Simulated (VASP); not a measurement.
Runs of VASP 6.6.1 on MgO. The structure is that of space group P6_3/mmc (No. 194), or close to it. The cells are those of the table. 

```tsv
potentials or basis	cell	cutoff (eV)	smearing	second run	gap on the mesh (eV)	pressure (GPa)
VASP PAW LDA potentials, release 64 (Mg, O)	a = 3.680, b = 3.680, c = 3.749 Å, angles 90.0, 90.0, 120.0°, 4 atoms	520	gaussian 0.05 eV	-	3.39	3.8
VASP PAW LDA potentials, release 64 (Mg_sv, O)	a = 3.756, b = 3.756, c = 3.601 Å, angles 90.0, 90.0, 120.0°, 4 atoms	600	gaussian 0.05 eV	valence_matched	3.23	(a)
VASP PAW LDA potentials, release 64 (Mg, O)	a = 3.756, b = 3.756, c = 3.601 Å, angles 90.0, 90.0, 120.0°, 4 atoms	520	methfessel-paxton 0.05 eV	-	3.21	12.7
VASP PAW LDA potentials, release 64 (Mg, O)	a = 3.585, b = 3.585, c = 3.952 Å, angles 90.0, 90.0, 120.0°, 4 atoms	520	gaussian 0.05 eV	-	3.43	(c)
VASP PAW LDA potentials, release 64 (Mg_sv, O)	a = 3.430, b = 3.430, c = 4.316 Å, angles 90.0, 90.0, 120.0°, 4 atoms	600	gaussian 0.05 eV	valence_matched	3.29	-3.4
VASP PAW LDA potentials, release 64 (Mg, O)	a = 3.377, b = 3.377, c = 4.452 Å, angles 90.0, 90.0, 120.0°, 4 atoms	520	gaussian 0.05 eV	-	3.23	-3.8
VASP PAW LDA potentials, release 64 (Mg_sv, O)	a = 3.585, b = 3.585, c = 3.952 Å, angles 90.0, 90.0, 120.0°, 4 atoms	600	gaussian 0.05 eV	valence_matched	3.44	-1.1
VASP PAW LDA potentials, release 64 (Mg, O)	a = 3.756, b = 3.756, c = 3.601 Å, angles 90.0, 90.0, 120.0°, 4 atoms	520	gaussian 0.05 eV	-	3.21	12.7
VASP PAW LDA potentials, release 64 (Mg, O)	a = 3.281, b = 3.281, c = 4.718 Å, angles 90.0, 90.0, 120.0°, 4 atoms	520	gaussian 0.05 eV	-	3.19	1.7
VASP PAW LDA potentials, release 64 (Mg_sv, O)	a = 3.534, b = 3.534, c = 4.066 Å, angles 90.0, 90.0, 120.0°, 4 atoms	600	gaussian 0.05 eV	valence_matched	3.39	-3.0
VASP PAW LDA potentials, release 64 (Mg_sv, O)	a = 3.281, b = 3.281, c = 4.718 Å, angles 90.0, 90.0, 120.0°, 4 atoms	600	gaussian 0.05 eV	valence_matched	3.20	3.4
VASP PAW LDA potentials, release 64 (Mg, O)	a = 3.430, b = 3.430, c = 4.316 Å, angles 90.0, 90.0, 120.0°, 4 atoms	520	gaussian 0.05 eV	-	(b)	-5.4
```

Alike in all rows: task single point; level LDA; no spin polarisation; k mesh 12 × 12 × 6.

Problem. Fill in the values left out.

Solution. (a) 14.5; (b) 3.28; (c) -3.1.

Caveats: the cutoff is under 1.25 times the usual one of these potentials, so pressure, stress and relaxed cells hold a basis-set (Pulay) error (some runs).

A k mesh can miss the band edges.

The runs don't all hold the same shells in valence.

Refining the calculation:

There is a fault in the input of some of the VASP runs behind these results. With these potentials the plane-wave cutoff is too low for an accurate stress. An incomplete basis shows most in the stress, where it acts as a false pressure (Pulay stress), and so also in a relaxed cell. The usual choice for stresses is about 1.3 times the largest ENMAX.

The runs in the next table were repeated with the change shown and all else as before. Rows with the same label are different runs. No other runs are compared here.

| run | change | quantity | first run | second run |
| --- | --- | --- | --- | --- |
| MgO, LDA, 12×12×6 mesh, Mg_sv | ENCUT 600 → 650 | pressure (GPa) | 3.37 | 3.03 |
| MgO, LDA, 12×12×6 mesh, Mg_sv | ENCUT 600 → 650 | pressure (GPa) | 14.49 | 14.16 |
| MgO, LDA, 12×12×6 mesh, Mg_sv, GGA CA | ENCUT 600 → 650 | pressure (GPa) | -2.96 | -3.29 |
| MgO, LDA, 12×12×6 mesh, Mg_sv | ENCUT 600 → 650 | pressure (GPa) | -1.07 | -1.40 |
| MgO, LDA, 12×12×6 mesh, Mg_sv | ENCUT 600 → 650 | pressure (GPa) | -3.42 | -3.75 |

As far as this setting goes, the second runs' values are the better ones. The other settings and the input cells are as before, and weren't tested. What the text above works out from the first values needs another look.

All runs used VASP 6.6.1, the later ones in a build with local bug fixes that don't change this comparison. The second runs took 31 s to 84 s each on one core of an Intel Xeon, on a shared host.

Launch command of the runs: `mpirun -np 1 vasp_std > vasp.out`
